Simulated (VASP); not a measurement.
# GW-BSE spectrum of BaTiO3, part 2 of 4

What does the electron-hole attraction do to the spectrum of BaTiO3? The cell has space group Pm-3m. The start is a cell from a database of measured crystal structures.

VASP 6.6.1, plane waves and PAW; the level of theory is named at each step.

So far. Step 2 (Ground state): The cell has a gap of 1.71 eV on mesh and path and a pressure of -11.9 GPa, which holds the misfit of the given cell and coordinates with this functional, and any error of cutoff, mesh and data sets. Spin-orbit coupling is left out, which can shift or reorder these edges. Step 3 (Empty bands): WAVECAR now holds 152 bands for 40 electrons.

## (4) G0W0

This step: G0W0 on LDA, no spin polarisation; plane waves and PAW (Ba_sv_GW, Ti_sv_GW, O_GW) (VASP 6.6.1).

One pass of GW corrects the levels to first order, with G and W from the starting orbitals. LWAVE keeps the quasiparticle levels in WAVECAR, and the W files hold the screened interaction for the next step.

Contents of INCAR:

```
SYSTEM = BaTiO3
PREC = Accurate
ENCUT = 440
ISMEAR = 0
SIGMA = 0.01
LREAL = .FALSE.
GGA = CA
NBANDS = 152
LASPH = .TRUE.
ALGO = EVGW0
NELMGW = 1
ENCUTGW = 100
NOMEGA = 48
PRECFOCK = Fast
NBANDSGW = 32
LWAVE = .TRUE.
LCHARG = .FALSE.
```

Contents of POSCAR:

```
BaTiO3
1.0
    4.0060000000      0.0000000000      0.0000000000
    0.0000000000      4.0060000000      0.0000000000
    0.0000000000      0.0000000000      4.0060000000
Ba Ti O
1 1 3
Direct
    0.5000000000      0.5000000000      0.5000000000
    0.0000000000      0.0000000000      0.0000000000
    0.5000000000      0.0000000000      0.0000000000
    0.0000000000      0.5000000000      0.0000000000
    0.0000000000      0.0000000000      0.5000000000
```

Contents of KPOINTS:

```
Automatic mesh
0
Gamma
6 6 6
0 0 0
```

PAW data sets: Ba_sv_GW, Ti_sv_GW and O_GW (LDA family, release 64).

Command:

```sh
> mpirun -np 8 vasp_std
```

Output:

```text
[banner, memory and clock lines left out]
running    8 mpi-ranks, on    1 nodes
 distrk:  each k-point on    8 cores,    1 groups
 distr:  one band on    1 cores,    8 groups

 POSCAR found type information on POSCAR BaTiO
 POSCAR found :  3 types and       5 ions
 [... a notice as in an earlier step ...]

|                                                                             |
|           W    W    AA    RRRRR   N    N  II  N    N   GGGG   !!!           |
|           W    W   A  A   R    R  NN   N  II  NN   N  G    G  !!!           |
|           W    W  A    A  R    R  N N  N  II  N N  N  G       !!!           |
|           W WW W  AAAAAA  RRRRR   N  N N  II  N  N N  G  GGG   !            |
|           WW  WW  A    A  R   R   N   NN  II  N   NN  G    G                |
|           W    W  A    A  R    R  N    N  II  N    N   GGGG   !!!           |
|                                                                             |
|     The default for ENCUTGWSOFT is different in this version of VASP.       |
|     please manually set ENCUTGWSOFT =100 in the INCAR file.                 |
|                                                                             |

 LDA part: xc-table for (Slater(with rela. corr.)+CA(PZ))
 , standard interpolation
 found WAVECAR, reading the header
 POSCAR, INCAR and KPOINTS ok, starting setup
 FFT: planning ... GRIDC
 FFT: planning ... GRID_SOFT
 FFT: planning ... GRID
 reading WAVECAR
 the WAVECAR file was read successfully
 initial charge from wavefunction
 available memory per node:     99.86 GB, setting MAXMEM to    102258

 The Fermi energy was updated, please check that it is located mid-gap
 values below the HOMO (VB) or above the LUMO (CB) will cause erroneous energies
 E-fermi :   5.8710

 calculate exact exchange contribution
 the WAVEDER file was read successfully
|                                                                             |
|           W    W    AA    RRRRR   N    N  II  N    N   GGGG   !!!           |
|           W    W   A  A   R    R  NN   N  II  NN   N  G    G  !!!           |
|           W    W  A    A  R    R  N N  N  II  N N  N  G       !!!           |
|           W WW W  AAAAAA  RRRRR   N  N N  II  N  N N  G  GGG   !            |
|           WW  WW  A    A  R   R   N   NN  II  N   NN  G    G                |
|           W    W  A    A  R    R  N    N  II  N    N   GGGG   !!!           |
|                                                                             |
|     Automatic setting of frequency mesh for GW failed. Frequency mesh       |
|     properly not suitable for determining QP energies. Consider             |
|     increasing number of kpoints.                                           |
|                                                                             |

energies w=
    0.000    0.000    0.833    0.000    1.662    0.000    2.484    0.000
    3.298    0.000    4.099    0.000    4.887    0.000    5.661    0.000
    6.421    0.000    7.167    0.000    7.899    0.000    8.620    0.000
    9.330    0.000   10.031    0.000   10.727    0.000   11.418    0.000
   12.109    0.000   12.801    0.000   13.498    0.000   14.203    0.000
   14.919    0.000   15.651    0.000   16.402    0.000   17.178    0.000
   17.984    0.000   18.827    0.000   19.713    0.000   20.651    0.000
   21.651    0.000   22.725    0.000   23.889    0.000   25.159    0.000
   26.557    0.000   28.113    0.000   29.862    0.000   31.849    0.000
   34.138    0.000   36.810    0.000   39.981    0.000   43.815    0.000
   48.551    0.000   54.558    0.000   62.428    0.000   73.184    0.000
   88.745    0.000  113.195    0.000  157.035    0.000  257.937    0.000
 responsefunction array rank=     152
 LDA part: xc-table for (Slater(with rela. corr.)+CA(PZ))
 , standard interpolation

 min. memory requirement per mpi rank    526.4 MB, per node   4210.9 MB

 allocating   6 responsefunctions rank=   152
 shmem allocating  48 responsefunctions rank=   152
 response function shared by NCSHMEM nodes    1
 Doing            6  frequencies on each core in blocks of           48
NQ=   1    0.0000    0.0000    0.0000,
|.........|.........|.........|.........|.........|.........|.........|.........
 performed       1335000 updates of chi_q(r,r)
 total number of BLAS operations        230.79 Gflops
NQ=   2    0.1667    0.0000    0.0000,
|.........|.........|.........|.........|.........|.........|.........|.........
 performed       3448000 updates of chi_q(r,r)
 total number of BLAS operations        596.12 Gflops
NQ=   3    0.3333    0.0000    0.0000,
|.........|.........|.........|.........|.........|.........|.........|.........
 performed       5561000 updates of chi_q(r,r)
 total number of BLAS operations        976.51 Gflops
NQ=   4    0.5000    0.0000    0.0000,
|.........|.........|.........|.........|.........|.........|.........|.........
 performed       7226000 updates of chi_q(r,r)
 total number of BLAS operations       1276.35 Gflops
NQ=   5    0.1667    0.1667    0.0000,
|.........|.........|.........|.........|.........|.........|.........|.........
 performed       9845000 updates of chi_q(r,r)
 total number of BLAS operations       1741.53 Gflops
NQ=   6    0.3333    0.1667    0.0000,
|.........|.........|.........|.........|.........|.........|.........|.........
 performed      12541000 updates of chi_q(r,r)
 total number of BLAS operations       2188.92 Gflops
NQ=   7    0.5000    0.1667    0.0000,
|.........|.........|.........|.........|.........|.........|.........|.........
 performed      15160000 updates of chi_q(r,r)
 total number of BLAS operations       2635.56 Gflops
NQ=   8    0.3333    0.3333    0.0000,
|.........|.........|.........|.........|.........|.........|.........|.........
 performed      17779000 updates of chi_q(r,r)
 total number of BLAS operations       3046.24 Gflops
NQ=   9    0.5000    0.3333    0.0000,
|.........|.........|.........|.........|.........|.........|.........|.........
 performed      20398000 updates of chi_q(r,r)
 total number of BLAS operations       3480.72 Gflops
NQ=  10    0.5000    0.5000    0.0000,
|.........|.........|.........|.........|.........|.........|.........|.........
 performed      22044000 updates of chi_q(r,r)
 total number of BLAS operations       3785.02 Gflops
NQ=  11    0.1667    0.1667    0.1667,
|.........|.........|.........|.........|.........|.........|.........|.........
 performed      24157000 updates of chi_q(r,r)
 total number of BLAS operations       4125.92 Gflops
NQ=  12    0.3333    0.1667    0.1667,
|.........|.........|.........|.........|.........|.........|.........|.........
 performed      27204000 updates of chi_q(r,r)
 total number of BLAS operations       4631.41 Gflops
NQ=  13    0.5000    0.1667    0.1667,
|.........|.........|.........|.........|.........|.........|.........|.........
 performed      29706000 updates of chi_q(r,r)
 total number of BLAS operations       5046.52 Gflops
NQ=  14    0.3333    0.3333    0.1667,
|.........|.........|.........|.........|.........|.........|.........|.........
 performed      32947000 updates of chi_q(r,r)
 total number of BLAS operations       5622.28 Gflops
NQ=  15    0.5000    0.3333    0.1667,
|.........|.........|.........|.........|.........|.........|.........|.........
 performed      36149000 updates of chi_q(r,r)
 total number of BLAS operations       6153.59 Gflops
NQ=  16    0.5000    0.5000    0.1667,
|.........|.........|.........|.........|.........|.........|.........|.........
 performed      38223000 updates of chi_q(r,r)
 total number of BLAS operations       6537.00 Gflops
NQ=  17    0.3333    0.3333    0.3333,
|.........|.........|.........|.........|.........|.........|.........|.........
 performed      40336000 updates of chi_q(r,r)
 total number of BLAS operations       6907.31 Gflops
NQ=  18    0.5000    0.3333    0.3333,
|.........|.........|.........|.........|.........|.........|.........|.........
 performed      42838000 updates of chi_q(r,r)
 total number of BLAS operations       7334.04 Gflops
NQ=  19    0.5000    0.5000    0.3333,
|.........|.........|.........|.........|.........|.........|.........|.........
 performed      44912000 updates of chi_q(r,r)
 total number of BLAS operations       7697.54 Gflops
NQ=  20    0.5000    0.5000    0.5000,
|.........|.........|.........|.........|.........|.........|.........|.........
 performed      46247000 updates of chi_q(r,r)
 total number of BLAS operations       7895.08 Gflops
 resolving degeneracies of screened two electron integrals

 calculate QP shifts <psi_nk| G(iteration)W_0 |psi_nk>: iteration 1
 writing wavefunctions
 entering main loop
```

Wall time 16 min (8 MPI ranks of AMD EPYC 7R43, shared host); peak memory 3.6 GiB.

OUTCAR, selected parts (step 4):

```text
The static configuration has the point symmetry O_h .

 Found     20 irreducible k-points:

   k-points           NKPTS =     20   k-points in BZ     NKDIM =    216   number of bands    NBANDS=    152

   NELECT =      40.0000    total number of electrons

 E-fermi :   5.8710

 QP shifts <psi_nk| G(iteration)W_0 |psi_nk>: iteration 1
 for sc-GW calculations column KS-energies equals QP-energies in previous step
 and V_xc(KS)=  KS-energies - (<T + V_ion + V_H > + <T+V_H+V_ion>^1  + <V_x>^1)
 k-point   1 :       0.0000    0.0000    0.0000
  band No.  KS-energies  QP-energies   sigma(KS)   V_xc(KS)     V^pw_x(r,r')   Z            occupation Imag(sigma)
    ...
     17       3.8889       3.7071     -18.8216     -18.5681     -23.5354       0.7174       2.0000       0.4400
     18       4.9079       4.8358     -20.1435     -20.0451     -24.5729       0.7324       2.0000       0.3447
     19       4.9079       4.8358     -20.1435     -20.0451     -24.5729       0.7324       2.0000       0.3447
     20       4.9079       4.8358     -20.1435     -20.0451     -24.5729       0.7324       2.0000       0.3447
     21       6.7263       8.4874     -16.2522     -18.6498     -10.7044       0.7346       0.0000      -0.3326
     22       6.7263       8.4874     -16.2522     -18.6498     -10.7044       0.7346       0.0000      -0.3326
     23       6.7263       8.4874     -16.2522     -18.6498     -10.7044       0.7346       0.0000      -0.3326
     24       9.0011      11.1395     -19.0326     -21.9837     -13.4324       0.7246       0.0000      -0.3599
    ...

 k-point   2 :       0.1667    0.0000    0.0000
  band No.  KS-energies  QP-energies   sigma(KS)   V_xc(KS)     V^pw_x(r,r')   Z            occupation Imag(sigma)
    ...
     17       3.6673       3.4596     -18.2982     -18.0098     -22.9419       0.7201       2.0000       0.4555
     18       4.2785       4.1744     -19.3919     -19.2489     -23.8152       0.7280       2.0000       0.3874
     19       4.7192       4.6586     -19.9778     -19.8949     -24.3072       0.7311       2.0000       0.3469
     20       4.7192       4.6586     -19.9778     -19.8949     -24.3072       0.7311       2.0000       0.3469
     21       6.7583       8.5323     -16.3310     -18.7488     -10.7466       0.7337       0.0000      -0.3360
     22       7.2581       8.9873     -17.0211     -19.4005     -11.6834       0.7267       0.0000      -0.3475
     23       7.2581       8.9873     -17.0211     -19.4005     -11.6834       0.7267       0.0000      -0.3475
     24       9.0030      11.1412     -19.0537     -22.0063     -13.4494       0.7242       0.0000      -0.3606
    ...

 k-point   3 :       0.3333    0.0000    0.0000
  band No.  KS-energies  QP-energies   sigma(KS)   V_xc(KS)     V^pw_x(r,r')   Z            occupation Imag(sigma)
    ...
     17       3.2771       3.0289     -17.5470     -17.2043     -22.1396       0.7243       2.0000       0.4894
     18       3.4189       3.2024     -18.3657     -18.0663     -23.0988       0.7230       2.0000       0.4873
     19       4.4471       4.3488     -19.9154     -19.7811     -24.3736       0.7311       2.0000       0.3635
     20       4.4471       4.3488     -19.9154     -19.7811     -24.3736       0.7311       2.0000       0.3635
     21       6.8243       8.6229     -16.4996     -18.9604     -10.8382       0.7309       0.0000      -0.3431
     22       8.1155       9.8887     -18.0041     -20.5046     -12.3445       0.7091       0.0000      -0.4244
     23       8.1155       9.8887     -18.0041     -20.5046     -12.3445       0.7091       0.0000      -0.4244
     24       9.0059      11.1440     -19.0673     -22.0215     -13.4562       0.7238       0.0000      -0.3616
    ...

[... 7 parts as in an earlier step ...]

[... 5 further parts left out ...]
```

This step gave:

- quasiparticle gap on the mesh: 3.569 eV
- smallest direct quasiparticle gap on the mesh: 3.652 eV
- gap of the starting orbitals on the mesh: 1.711 eV

GW takes the gap from 1.711 to 3.569 eV. Spin-orbit coupling is left out. The value holds for 152 bands, ENCUTGW = 100 eV and this mesh, and isn't shown to be converged in them. VASP warns that the automatic setting of its frequency mesh failed and advises more k points, so the value is in doubt.

## Rerun on a finer frequency grid

One thing was left open. The log of the run of step 4 says:

```text
 -----------------------------------------------------------------------------
|                                                                             |
|           W    W    AA    RRRRR   N    N  II  N    N   GGGG   !!!           |
|           W    W   A  A   R    R  NN   N  II  NN   N  G    G  !!!           |
|           W    W  A    A  R    R  N N  N  II  N N  N  G       !!!           |
|           W WW W  AAAAAA  RRRRR   N  N N  II  N  N N  G  GGG   !            |
|           WW  WW  A    A  R   R   N   NN  II  N   NN  G    G                |
|           W    W  A    A  R    R  N    N  II  N    N   GGGG   !!!           |
|                                                                             |
|     Automatic setting of frequency mesh for GW failed. Frequency mesh       |
|     properly not suitable for determining QP energies. Consider             |
|     increasing number of kpoints.                                           |
|                                                                             |
 -----------------------------------------------------------------------------
```

NOMEGA = 48 has to cover frequencies up to 258 eV, and near 10 eV its points are 0.70 eV apart. Its first step, 0.83 eV, is too large beside a starting gap of 1.71 eV. The warning suggests more k points, but the grid itself can be refined on the same mesh. Unless CSHIFT is set, fewer frequencies also mean a wider broadening of the response, and a wide broadening shifts the quasiparticle levels.

The cure is more frequencies, with the end of the grid's dense part (OMEGAMAX) set by hand. CSHIFT is fixed as well, or the broadening would change with every grid. After a fresh ground state and empty bands, the GW step runs with these changes:

```diff
-NOMEGA = 48
+NOMEGA = 384
+KPAR = 2
+MAXMEM = 1400
+OMEGAMAX = 30
+CSHIFT = 0.2
```

MAXMEM only caps each rank's memory and KPAR shares the k points among the ranks. The series that tests it:

| run | NOMEGA | OMEGAMAX (eV) | CSHIFT (eV) | spacing near 10 eV (eV) | grid warning | gap (eV) | wall time |
| --- | --- | --- | --- | --- | --- | --- | --- |
| first run | 48 | default | default | 0.70 | yes | 3.569 | 16 min |
| the same again | 48 | default | default | 0.70 | yes | 3.570 | 8.2 min |
| test | 192 | 30 | 0.4 | 0.30 | no | 3.349 | 6.9 min |
| test | 192 | 30 | 0.2 | 0.30 | no | 3.322 | 7.5 min |
| rerun | 384 | 30 | 0.2 | 0.15 | no | 3.327 | 7.1 min |

Doubling the grid from 192 to 384 points moves the gap by 5 meV, and the warning is gone. Halving the broadening from 0.4 to 0.2 eV moves it by 27 meV. The rerun is thus converged in the frequency integration to about 0.03 eV. The first run was on 8 MPI ranks of AMD EPYC 7R43 (Zen 3), shared host. The new runs used another build of VASP 6.6.1, on 16 MPI ranks of AMD EPYC (Zen 4) in a virtual machine, shared host.

The quasiparticle gap on this mesh is 3.33 eV, not 3.57 eV: the first grid put it 0.24 eV (7 %) too high. The GW correction to the starting gap is +1.62 eV in place of +1.86 eV. The smallest direct gap goes from 3.65 to 3.42 eV. Any other number above that rests on the quasiparticle levels is still that of the coarse grid. The reruns keep the bands, response cutoff and k mesh of the first, so they say nothing about convergence in those.

(Continued in part 3 of 4.)

[Lines on the potential files, build, host, timing and source positions are cut from VASP's logs without a mark.]

[Logs are printed without paths, hosts, clocks, repeated set-up lines and the standing remarks that a program may print on its own settings, such as how far it seeks lower states.]

[Hosts, paths, dates, database ids (printed as entryN), source tags and the programs' standing remarks are cut or masked in the printed files.]

[Pressures printed for these runs are not shown converged in the cutoff: they can be off by several GPa and have the wrong sign.]
